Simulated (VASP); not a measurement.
# Quasiparticle energies of GeS in VASP, part 4 of 4

Wanted: how far GW moves the Kohn-Sham levels of GeS. The cell has space group Pnma. The start is a cell from a database of measured crystal structures.

VASP 6.6.1, plane waves and PAW; the level of theory is named at each step.

So far, quasiparticle gap on the mesh (eV): step 5 (evGW0) 1.60.

**6. evGW**

This step: evGW on LDA; plane waves and PAW (Ge_d_GW, S_GW) (VASP 6.6.1).

The levels are updated in both G and W; wider gaps weaken the screening and open the gap further.

Input file INCAR:

```
SYSTEM = GeS
PREC = Accurate
ENCUT = 400
ISMEAR = 0
SIGMA = 0.01
LREAL = .FALSE.
GGA = CA
NBANDS = 496
ALGO = EVGW
NELMGW = 4
ENCUTGW = 120
NOMEGA = 48
PRECFOCK = Fast
NBANDSGW = 48
LWAVE = .FALSE.
LCHARG = .FALSE.
```

Input file POSCAR:

```
GeS
1.0
   10.4810000000      0.0000000000      0.0000000000
    0.0000000000      3.6460000000      0.0000000000
    0.0000000000      0.0000000000      4.2990000000
Ge S
4 4
Direct
    0.1224592533      0.2500000000      0.1276896052
    0.3775407467      0.7500000000      0.6276896052
    0.6224592533      0.2500000000      0.3723103948
    0.8775407467      0.7500000000      0.8723103948
    0.8491563107      0.2500000000      0.5020707314
    0.6508436893      0.7500000000      0.0020707314
    0.3491563107      0.2500000000      0.9979292686
    0.1508436893      0.7500000000      0.4979292686
```

Input file KPOINTS:

```
Automatic mesh
0
Gamma
1 4 4
0 0 0
```

The projector-augmented-wave data sets are Ge_d_GW and S_GW (LDA family, release 64).

Command:

```
$ mpirun -np 8 vasp_std
```

Output:

```text
[banner, memory and clock lines left out]
running    8 mpi-ranks, on    1 nodes
 distrk:  each k-point on    8 cores,    1 groups
 distr:  one band on    1 cores,    8 groups

 POSCAR found type information on POSCAR GeS
 POSCAR found :  2 types and       8 ions
 [... a notice as in an earlier step ...]

 [... a notice as in an earlier step ...]

 LDA part: xc-table for (Slater(with rela. corr.)+CA(PZ))
 , standard interpolation
 found WAVECAR, reading the header
 POSCAR, INCAR and KPOINTS ok, starting setup
 FFT: planning ... GRIDC
 FFT: planning ... GRID_SOFT
 FFT: planning ... GRID
 reading WAVECAR
 the WAVECAR file was read successfully
 initial charge from wavefunction
 available memory per node:     89.70 GB, setting MAXMEM to     91851

 The Fermi energy was updated, please check that it is located mid-gap
 values below the HOMO (VB) or above the LUMO (CB) will cause erroneous energies
 E-fermi :   4.2007

 calculate exact exchange contribution
 the WAVEDER file was read successfully
energies w=
    0.000    0.000    0.447    0.000    0.893    0.000    1.335    0.000
    1.772    0.000    2.203    0.000    2.626    0.000    3.042    0.000
    3.449    0.000    3.850    0.000    4.243    0.000    4.629    0.000
    5.011    0.000    5.387    0.000    5.761    0.000    6.132    0.000
    6.504    0.000    6.876    0.000    7.251    0.000    7.631    0.000
    8.017    0.000    8.412    0.000    8.818    0.000    9.239    0.000
    9.676    0.000   10.133    0.000   10.615    0.000   11.127    0.000
   11.673    0.000   12.262    0.000   12.901    0.000   13.601    0.000
   14.375    0.000   15.238    0.000   16.213    0.000   17.326    0.000
   18.615    0.000   20.130    0.000   21.940    0.000   24.147    0.000
   26.903    0.000   30.443    0.000   35.157    0.000   41.742    0.000
   51.567    0.000   67.757    0.000   99.318    0.000  187.334    0.000
 responsefunction array rank=     504
 LDA part: xc-table for (Slater(with rela. corr.)+CA(PZ))
 , standard interpolation

 min. memory requirement per mpi rank    356.0 MB, per node   2848.2 MB

 allocating   6 responsefunctions rank=   504
 shmem allocating  48 responsefunctions rank=   504
 response function shared by NCSHMEM nodes    1
 Doing            6  frequencies on each core in blocks of           48
NQ=   1    0.0000    0.0000    0.0000,
|.........|.........|.........|.........|.........|.........|.........|.........
 performed       1012000 updates of chi_q(r,r)
[... 11 lines left out ...]
 performed       4524000 updates of chi_q(r,r)
 total number of BLAS operations       8583.98 Gflops
NQ=   5    0.0000    0.2500    0.2500,
|.........|.........|.........|.........|.........|.........|.........|.........
 performed       5869000 updates of chi_q(r,r)
 total number of BLAS operations      11084.78 Gflops
NQ=   6    0.0000    0.5000    0.2500,
|.........|.........|.........|.........|.........|.........|.........|.........
 performed       7119000 updates of chi_q(r,r)
 total number of BLAS operations      13585.39 Gflops
NQ=   7    0.0000    0.0000    0.5000,
|.........|.........|.........|.........|.........|.........|.........|.........
 performed       8131000 updates of chi_q(r,r)
 total number of BLAS operations      15609.84 Gflops
NQ=   8    0.0000    0.2500    0.5000,
|.........|.........|.........|.........|.........|.........|.........|.........
 performed       9381000 updates of chi_q(r,r)
 total number of BLAS operations      18031.07 Gflops
NQ=   9    0.0000    0.5000    0.5000,
|.........|.........|.........|.........|.........|.........|.........|.........
 performed      10393000 updates of chi_q(r,r)
 total number of BLAS operations      19865.83 Gflops
 resolving degeneracies of screened two electron integrals

 calculate QP shifts <psi_nk| G(iteration)W_0 |psi_nk>: iteration 1
 allocating   6 responsefunctions rank=   504
 shmem allocating  48 responsefunctions rank=   504
 response function shared by NCSHMEM nodes    1
 Doing            6  frequencies on each core in blocks of           48
NQ=   1    0.0000    0.0000    0.0000,
|.........|.........|.........|.........|.........|.........|.........|.........
 performed       1012000 updates of chi_q(r,r)
[... 3 lines left out ...]
 performed       2262000 updates of chi_q(r,r)
 total number of BLAS operations       4292.81 Gflops
NQ=   3    0.0000    0.5000    0.0000,
|.........|.........|.........|.........|.........|.........|.........|.........
 performed       3274000 updates of chi_q(r,r)
 total number of BLAS operations       6143.03 Gflops
NQ=   4    0.0000    0.0000    0.2500,
|.........|.........|.........|.........|.........|.........|.........|.........
 performed       4524000 updates of chi_q(r,r)
 total number of BLAS operations       8583.98 Gflops
NQ=   5    0.0000    0.2500    0.2500,
|.........|.........|.........|.........|.........|.........|.........|.........
 performed       5869000 updates of chi_q(r,r)
 total number of BLAS operations      11084.78 Gflops
NQ=   6    0.0000    0.5000    0.2500,
|.........|.........|.........|.........|.........|.........|.........|.........
 performed       7119000 updates of chi_q(r,r)
 total number of BLAS operations      13585.39 Gflops
NQ=   7    0.0000    0.0000    0.5000,
|.........|.........|.........|.........|.........|.........|.........|.........
 performed       8131000 updates of chi_q(r,r)
 total number of BLAS operations      15609.84 Gflops
NQ=   8    0.0000    0.2500    0.5000,
|.........|.........|.........|.........|.........|.........|.........|.........
 performed       9381000 updates of chi_q(r,r)
 total number of BLAS operations      18031.07 Gflops
NQ=   9    0.0000    0.5000    0.5000,
|.........|.........|.........|.........|.........|.........|.........|.........
 performed      10393000 updates of chi_q(r,r)
 total number of BLAS operations      19865.83 Gflops
 resolving degeneracies of screened two electron integrals

 calculate QP shifts <psi_nk| G(iteration)W_0 |psi_nk>: iteration 2
 allocating   6 responsefunctions rank=   504
 shmem allocating  48 responsefunctions rank=   504
 response function shared by NCSHMEM nodes    1
 Doing            6  frequencies on each core in blocks of           48
NQ=   1    0.0000    0.0000    0.0000,
|.........|.........|.........|.........|.........|.........|.........|.........
 performed       1012000 updates of chi_q(r,r)
 total number of BLAS operations       1920.55 Gflops
NQ=   2    0.0000    0.2500    0.0000,
|.........|.........|.........|.........|.........|.........|.........|.........
 performed       2262000 updates of chi_q(r,r)
 total number of BLAS operations       4292.81 Gflops
NQ=   3    0.0000    0.5000    0.0000,
|.........|.........|.........|.........|.........|.........|.........|.........
 performed       3274000 updates of chi_q(r,r)
 total number of BLAS operations       6143.03 Gflops
NQ=   4    0.0000    0.0000    0.2500,
|.........|.........|.........|.........|.........|.........|.........|.........
 performed       4524000 updates of chi_q(r,r)
 total number of BLAS operations       8583.98 Gflops
NQ=   5    0.0000    0.2500    0.2500,
|.........|.........|.........|.........|.........|.........|.........|.........
 performed       5869000 updates of chi_q(r,r)
 total number of BLAS operations      11084.78 Gflops
NQ=   6    0.0000    0.5000    0.2500,
|.........|.........|.........|.........|.........|.........|.........|.........
 performed       7119000 updates of chi_q(r,r)
 total number of BLAS operations      13585.39 Gflops
NQ=   7    0.0000    0.0000    0.5000,
|.........|.........|.........|.........|.........|.........|.........|.........
 performed       8131000 updates of chi_q(r,r)
 total number of BLAS operations      15609.84 Gflops
NQ=   8    0.0000    0.2500    0.5000,
|.........|.........|.........|.........|.........|.........|.........|.........
 performed       9381000 updates of chi_q(r,r)
 total number of BLAS operations      18031.07 Gflops
NQ=   9    0.0000    0.5000    0.5000,
|.........|.........|.........|.........|.........|.........|.........|.........
 performed      10393000 updates of chi_q(r,r)
 total number of BLAS operations      19865.83 Gflops
 resolving degeneracies of screened two electron integrals

 calculate QP shifts <psi_nk| G(iteration)W_0 |psi_nk>: iteration 3
 allocating   6 responsefunctions rank=   504
 shmem allocating  48 responsefunctions rank=   504
 response function shared by NCSHMEM nodes    1
 Doing            6  frequencies on each core in blocks of           48
NQ=   1    0.0000    0.0000    0.0000,
|.........|.........|.........|.........|.........|.........|.........|.........
 performed       1012000 updates of chi_q(r,r)
 total number of BLAS operations       1920.55 Gflops
NQ=   2    0.0000    0.2500    0.0000,
|.........|.........|.........|.........|.........|.........|.........|.........
 performed       2262000 updates of chi_q(r,r)
 total number of BLAS operations       4292.81 Gflops
NQ=   3    0.0000    0.5000    0.0000,
|.........|.........|.........|.........|.........|.........|.........|.........
 performed       3274000 updates of chi_q(r,r)
 total number of BLAS operations       6143.03 Gflops
NQ=   4    0.0000    0.0000    0.2500,
|.........|.........|.........|.........|.........|.........|.........|.........
 performed       4524000 updates of chi_q(r,r)
 total number of BLAS operations       8583.98 Gflops
NQ=   5    0.0000    0.2500    0.2500,
|.........|.........|.........|.........|.........|.........|.........|.........
 performed       5869000 updates of chi_q(r,r)
 total number of BLAS operations      11084.78 Gflops
NQ=   6    0.0000    0.5000    0.2500,
|.........|.........|.........|.........|.........|.........|.........|.........
 performed       7119000 updates of chi_q(r,r)
 total number of BLAS operations      13585.39 Gflops
NQ=   7    0.0000    0.0000    0.5000,
|.........|.........|.........|.........|.........|.........|.........|.........
 performed       8131000 updates of chi_q(r,r)
 total number of BLAS operations      15609.84 Gflops
NQ=   8    0.0000    0.2500    0.5000,
|.........|.........|.........|.........|.........|.........|.........|.........
 performed       9381000 updates of chi_q(r,r)
 total number of BLAS operations      18031.07 Gflops
NQ=   9    0.0000    0.5000    0.5000,
|.........|.........|.........|.........|.........|.........|.........|.........
 performed      10393000 updates of chi_q(r,r)
 total number of BLAS operations      19865.83 Gflops
 resolving degeneracies of screened two electron integrals

 calculate QP shifts <psi_nk| G(iteration)W_0 |psi_nk>: iteration 4
 entering main loop
```

Run time: 23 min. Hardware: 8 MPI ranks of AMD EPYC 7R43, shared host; peak memory 3.6 GiB; 3 h of CPU time.

From OUTCAR (step 6):

```text
   NELECT =      80.0000    total number of electrons

 E-fermi :   4.2007

 QP shifts <psi_nk| G(iteration)W_0 |psi_nk>: iteration 2
 k-point   1 :       0.0000    0.0000    0.0000
  band No. old QP-enery  QP-energies   sigma(KS)   T+V_ion+V_H  V^pw_x(r,r')   Z            occupation Imag(sigma)
    ...
     37       1.8062       1.7249     -13.8605      15.5578     -15.8651       0.7459       2.0000       0.1331
     38       2.6108       2.5435     -12.7857      15.3065     -14.4923       0.7477       2.0000       0.1241
     39       2.6286       2.5566     -12.9138      15.4464     -14.5567       0.7495       2.0000       0.1160
     40       3.5566       3.5070     -13.2816      16.7725     -14.5683       0.7562       2.0000       0.1038
     41       5.0657       5.1345     -10.3842      15.5390      -6.3931       0.7730       0.0000      -0.0832
     42       6.4919       6.5555     -10.4520      17.0261      -6.3797       0.7734       0.0000      -0.0915
     43       6.7381       6.8105     -10.5524      17.3841      -6.2861       0.7726       0.0000      -0.0989
     44       7.1078       7.1975     -11.1728      18.3983      -6.7547       0.7623       0.0000      -0.1094
    ...

 k-point   2 :       0.0000    0.2500    0.0000
  band No. old QP-enery  QP-energies   sigma(KS)   T+V_ion+V_H  V^pw_x(r,r')   Z            occupation Imag(sigma)
    ...
     37       1.5673       1.4858     -12.8525      14.3104     -14.7648       0.7444       2.0000       0.1354
     38       2.6705       2.5976     -13.2392      15.8123     -14.9744       0.7488       2.0000       0.1195
     39       2.8944       2.8361     -12.6693      15.4866     -13.9881       0.7562       2.0000       0.1055
     40       3.1898       3.1398     -12.9630      16.0869     -14.1615       0.7589       2.0000       0.1017
     41       5.4610       5.5206     -10.4407      15.9785      -6.6689       0.7773       0.0000      -0.0767
     42       5.5571       5.6335     -10.4592      16.1155      -6.2797       0.7700       0.0000      -0.0918
     43       6.3562       6.4323     -10.9449      17.4001      -6.9442       0.7691       0.0000      -0.0838
     44       7.0036       7.0799     -10.6529      17.7559      -6.4575       0.7669       0.0000      -0.0983
    ...

 QP shifts <psi_nk| G(iteration)W_0 |psi_nk>: iteration 3
 k-point   1 :       0.0000    0.0000    0.0000
  band No. old QP-enery  QP-energies   sigma(KS)   T+V_ion+V_H  V^pw_x(r,r')   Z            occupation Imag(sigma)
    ...
     37       1.7249       1.7002     -13.8658      15.5578     -15.8651       0.7498       2.0000       0.1312
     38       2.5435       2.5232     -12.7901      15.3065     -14.4923       0.7505       2.0000       0.1223
     39       2.5566       2.5355     -12.9178      15.4464     -14.5567       0.7529       2.0000       0.1143
     40       3.5070       3.4912     -13.2863      16.7725     -14.5683       0.7594       2.0000       0.1024
     41       5.1345       5.1463     -10.3892      15.5390      -6.3931       0.7757       0.0000      -0.0821
     42       6.5555       6.5674     -10.4553      17.0261      -6.3797       0.7764       0.0000      -0.0900
     43       6.8105       6.8238     -10.5564      17.3841      -6.2861       0.7754       0.0000      -0.0973
     44       7.1975       7.2145     -11.1786      18.3983      -6.7547       0.7652       0.0000      -0.1073
    ...

 QP shifts <psi_nk| G(iteration)W_0 |psi_nk>: iteration 4
 k-point   1 :       0.0000    0.0000    0.0000
  band No. old QP-enery  QP-energies   sigma(KS)   T+V_ion+V_H  V^pw_x(r,r')   Z            occupation Imag(sigma)
    ...
     37       1.7002       1.6927     -13.8676      15.5578     -15.8651       0.7508       2.0000       0.1308
     38       2.5232       2.5170     -12.7915      15.3065     -14.4923       0.7513       2.0000       0.1219
     39       2.5355       2.5292     -12.9192      15.4464     -14.5567       0.7537       2.0000       0.1138
     40       3.4912       3.4863     -13.2878      16.7725     -14.5683       0.7602       2.0000       0.1020
     41       5.1463       5.1485     -10.3898      15.5390      -6.3931       0.7766       0.0000      -0.0818
     42       6.5674       6.5699     -10.4555      17.0261      -6.3797       0.7773       0.0000      -0.0894
     43       6.8238       6.8266     -10.5567      17.3841      -6.2861       0.7762       0.0000      -0.0967
     44       7.2145       7.2183     -11.1789      18.3983      -6.7547       0.7660       0.0000      -0.1065
    ...

[... 17 parts as in an earlier step ...]

[... 21 further parts left out ...]
```

This step gave:

```yaml
quasiparticle_gap_on_the_mesh: 1.662 eV
smallest_direct_quasiparticle_gap_on_the_mesh: 1.662 eV
```

QP gap by iteration, by row:

```
iteration  gap (eV)  direct gap (eV)
        1     1.509            1.509
        2     1.627            1.627
        3     1.655            1.655
        4     1.662            1.662
```

GW takes the gap from 1.001 to 1.662 eV. That is +67 meV against evGW0 on LDA. The last pass still moved it by +7 meV. Spin-orbit coupling is left out. The value holds for 496 bands, ENCUTGW = 120 eV and this mesh, and isn't shown to be converged in them.

**7. Summary**

This step: GW series: evGW0 on LDA, evGW on LDA; plane waves and PAW (VASP 6.6.1).

This step runs nothing: it gathers the runs above.

Cost is wall time times ranks on a shared host, with the step that makes the empty bands. GW runs:

```
       level  bands  ENCUTGW (eV)  NOMEGA  k mesh  starting gap (eV)  quasiparticle gap (eV)  direct gap (eV)  cost (core minutes)
evGW0 on LDA    496           120      48   1x4x4              1.001                   1.595            1.595                229.9
 evGW on LDA    496           120      48   1x4x4              1.001                   1.662            1.662                199.2
```

**8. Outcome**

| Property | Result |
| --- | --- |
| evGW0 on LDA, 496 bands, ENCUTGW 120 eV, NOMEGA 48, mesh 1×4×4 | 1.001 → 1.595 eV |
| evGW on LDA, 496 bands, ENCUTGW 120 eV, NOMEGA 48, mesh 1×4×4 | 1.001 → 1.662 eV |

In words: evGW0 gives a quasiparticle gap of 1.595 eV on the mesh, 0.59 eV over the LDA gap on the same mesh. On mesh and path the starting valence top lies at Γ and the conduction bottom at Γ, so the starting gap is direct. Both points lie on the GW mesh. Over the final values of the levels run here the gap spans 1.60 to 1.66 eV. In evGW0 the first pass, which is the one-shot result, gives 1.509 eV and pass 4 gives 1.595 eV; the last pass changed the gap by +2 meV, so the loop is converged. In evGW the first pass, which is the one-shot result, gives 1.509 eV and pass 4 gives 1.662 eV; the last pass changed the gap by +7 meV, so the loop is converged. Bands, response cutoff and mesh weren't tested for convergence. On a mesh this coarse the value is a test of cost more than a converged gap. The orbitals give an independent-particle dielectric component as large as 30 on this mesh, so the screening is unlikely to be converged. In Ge_d_GW the d shell is in the valence without all the semicore s and p states of the same shell; those stay frozen in the core, and how far that moves the GW gap wasn't tested here. Spin-orbit coupling is left out; with Ge in the cell it can split or shift band edges, by an amount that depends on which atoms form them and isn't tested here. The atoms were relaxed with other settings, and carry forces of up to 0.16 eV/Å in the first static run, at LDA. Not tabulated here, as repeats of values shown or as unfit to read for their mesh, reference level or band range: gaps (relaxation); eps2 curves (empty bands); eps1 curves and static values (empty bands).

**Going back to the frequency grid**

The main run discussed here is from an earlier part, so its input isn't shown above.

One setting of the run of evGW0 on LDA for GeS with 496 bands and a gap of 1.595 eV needs a second look, although the log doesn't warn of it: the frequency grid. NOMEGA = 48 has to cover frequencies up to 187 eV, and near 10 eV its points are 0.46 eV apart. Unless CSHIFT is set, fewer frequencies also mean a wider broadening of the response, and a wide broadening shifts the quasiparticle levels.

The cure is more frequencies, with the end of the grid's dense part (OMEGAMAX) set by hand. CSHIFT is fixed as well, or the broadening would change with every grid. After a fresh ground state and empty bands, the GW step runs with these changes:

```diff
-NOMEGA = 48
+NOMEGA = 384
+MAXMEM = 1400
+OMEGAMAX = 30
+CSHIFT = 0.2
```

MAXMEM only caps each rank's memory. Started by `mpirun -np 31 vasp_std`, it gives these band edges in OUTCAR:

```text
 k-point   1 :       0.0000    0.0000    0.0000
  band No. old QP-enery  QP-energies   sigma(KS)   T+V_ion+V_H  V^pw_x(r,r')   Z            occupation Imag(sigma)
    ...
     40       3.5590       3.5586     -13.2141      16.7725     -14.5683       0.7445       2.0000       0.0227
     41       5.1214       5.1226     -10.4160      15.5390      -6.3931       0.7641       0.0000      -0.0490
```

One finer run alone wouldn't show convergence, so it is part of a series:

| run | NOMEGA | OMEGAMAX (eV) | CSHIFT (eV) | spacing near 10 eV (eV) | gap (eV) | wall time |
| --- | --- | --- | --- | --- | --- | --- |
| first run | 48 | default | default | 0.46 | 1.595 | 27 min |
| the same again | 48 | default | default | 0.46 | 1.597 | 10 min |
| test | 192 | 30 | 0.4 | 0.30 | 1.585 | 17 min |
| test | 192 | 30 | 0.2 | 0.30 | 1.564 | 18 min |
| rerun | 384 | 30 | 0.2 | 0.15 | 1.564 | 28 min |

Doubling the grid from 192 to 384 points moves the gap by under 1 meV. Halving the broadening from 0.4 to 0.2 eV moves it by 22 meV. So the frequency integration is now good to about 0.02 eV. Differences are taken before rounding. The first run was on 8 MPI ranks of AMD EPYC 7R43 (Zen 3), shared host. The new runs used another build of VASP 6.6.1, on 31 MPI ranks of AMD EPYC (Zen 4) in a virtual machine, shared host.

These two GW runs were repeated in this way:

| run | first gap (eV) | rerun (eV) | change (eV) | NOMEGA | last doubling (eV) | wall time, on various hosts |
| --- | --- | --- | --- | --- | --- | --- |
| evGW0 on LDA | 1.595 | 1.564 | -0.031 | 48 → 384 | 0.000 | 27 min (8 ranks) → 28 min (31 ranks) |
| evGW on LDA (step 6) | 1.662 | 1.634 | -0.029 | 48 → 384 | -0.001 | 23 min (8 ranks) → 23 min (8 ranks) |

The coarse grids put every gap about 0.03 eV too high. The reruns' values replace them. Differences between these gaps change by up to 0.003 eV. Anything else that rests on VASP's first quasiparticle levels still carries the first grid's error. Convergence in the bands, the response cutoff and the k mesh is a separate matter, which this test doesn't settle.

[Lines on the potential files, build, host, timing and source positions are cut from VASP's logs without a mark.]

[Logs are printed without paths, hosts, clocks, repeated set-up lines and the standing remarks that a program may print on its own settings, such as how far it seeks lower states.]

[Hosts, paths, dates, database ids (printed as entryN), source tags and the programs' standing remarks are cut or masked in the printed files.]

[Pressures printed for these runs are not shown converged in the cutoff: they can be off by several GPa and have the wrong sign.]

[In band tables of VASP the shares of atoms and orbitals are scaled to a sum of 1 inside the atoms' spheres.]
